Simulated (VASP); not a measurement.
**LiH: dielectric tensor with r2SCAN**

Crystal: LiH.

```
Li H
1.0
     2.50166    0.00000    0.00000
     0.00000    2.50166    0.00000
     0.00000    0.00000    2.50166
Li H
1 1
Cartesian
  0.0000 0.0000 0.0000
  1.2508 1.2508 1.2508
```

The cell was built by a generator and needn't be a form met in nature.

```
Program                : VASP 6.6.1
Task                   : dielectric tensor
Functional             : r2SCAN
Potentials or basis    : VASP PAW PBE potentials, release 64 (Li_sv, H)
Cutoff                 : 520 eV
k mesh                 : 8 × 8 × 8
Occupations            : gaussian, width 0.01 eV
Spin                   : no spin polarisation
Dipole correction      : no
Further INCAR settings : ALGO = Normal; EDIFF = 1e-08
```

```json
{"Band gap on the k mesh": "1.30 eV, indirect (least direct gap 4.89 eV)", "Electronic dielectric tensor (diagonal)": "4.08", "Born charges (mean of the diagonal)": "Li +1.09; H -1.09 e"}
```

Levels at points of the mesh, in eV from the valence-band top:
```
           k point  band 1  band 2  band 3  band 4  band 5
(0.00, 0.00, 0.00)  -49.80   -9.12   13.04   13.04   13.04
(0.50, 0.00, 0.00)  -49.75   -6.86    1.30   12.72   18.00
(0.50, 0.50, 0.00)  -49.70   -2.87    2.02    2.02   10.46
(0.50, 0.50, 0.50)  -49.66    0.00    7.51    7.51    7.51
```

Electronic dielectric tensor:
```
4.08 0.00 0.00
0.00 4.08 0.00
0.00 0.00 4.08
```

Born effective charge tensors (e):
atom 1, Li
```
1.09 0.00 0.00
0.00 1.09 0.00
0.00 0.00 1.09
```
atom 2, H
```
-1.09  0.00  0.00
 0.00 -1.09  0.00
 0.00  0.00 -1.09
```

Dipole moments of the cell (e·Å, modulo the quantum; the electronic one includes what the last applied field induces): ionic -1.251, -1.251, -1.251; electronic -2.502, -2.502, -2.499

It took 4.4 min on 1 thread of Intel(R) Xeon(R) Platinum 8488C (Sapphire Rapids) (shared host), peak memory 0.15 GiB.

 A k mesh can miss the band edges.

Refining the calculation:

There is a warning in the output of the VASP run above:

```
One or more components of EFIELD_PEAD are too large for comfort. In
all probability, you are too near to the onset of Zener tunneling.
Possible SOLUTIONS:
) Choose a smaller electric field.
) Use a less dense grid of k-points.
```

The finite field is too strong for this gap and k mesh. Near the onset of Zener tunnelling the polarised state is no longer stable, and the response needn't be linear. A weaker field also needs a tight EDIFF, as the signal shrinks with it.

The run was repeated with this line in the INCAR, all else as before:

```
EFIELD_PEAD = 0.002 0.002 0.002
```

The warning no longer appears.

|  | first run | second run |
| --- | --- | --- |
| electronic dielectric constant, mean of the diagonal | 4.08 | 4.11 |
| largest Born charge in size, mean of the diagonal (e) | 1.09 | 1.06 |

With the change the largest Born charge falls by 0.03 e. The weaker field's signal is nearer the noise of the electronic convergence, so the difference is a guide to the uncertainty rather than a correction.

Both runs used VASP 6.6.1, the later one in a build with local bug fixes that don't change this comparison. The second took 122 s on one core of an Intel Xeon Platinum 8375C, on a shared host.

The run was launched with:

```sh
cat potpaw_PBE.64/Li_sv/POTCAR potpaw_PBE.64/H/POTCAR > POTCAR
mpirun -np 1 vasp_std > vasp.out
```
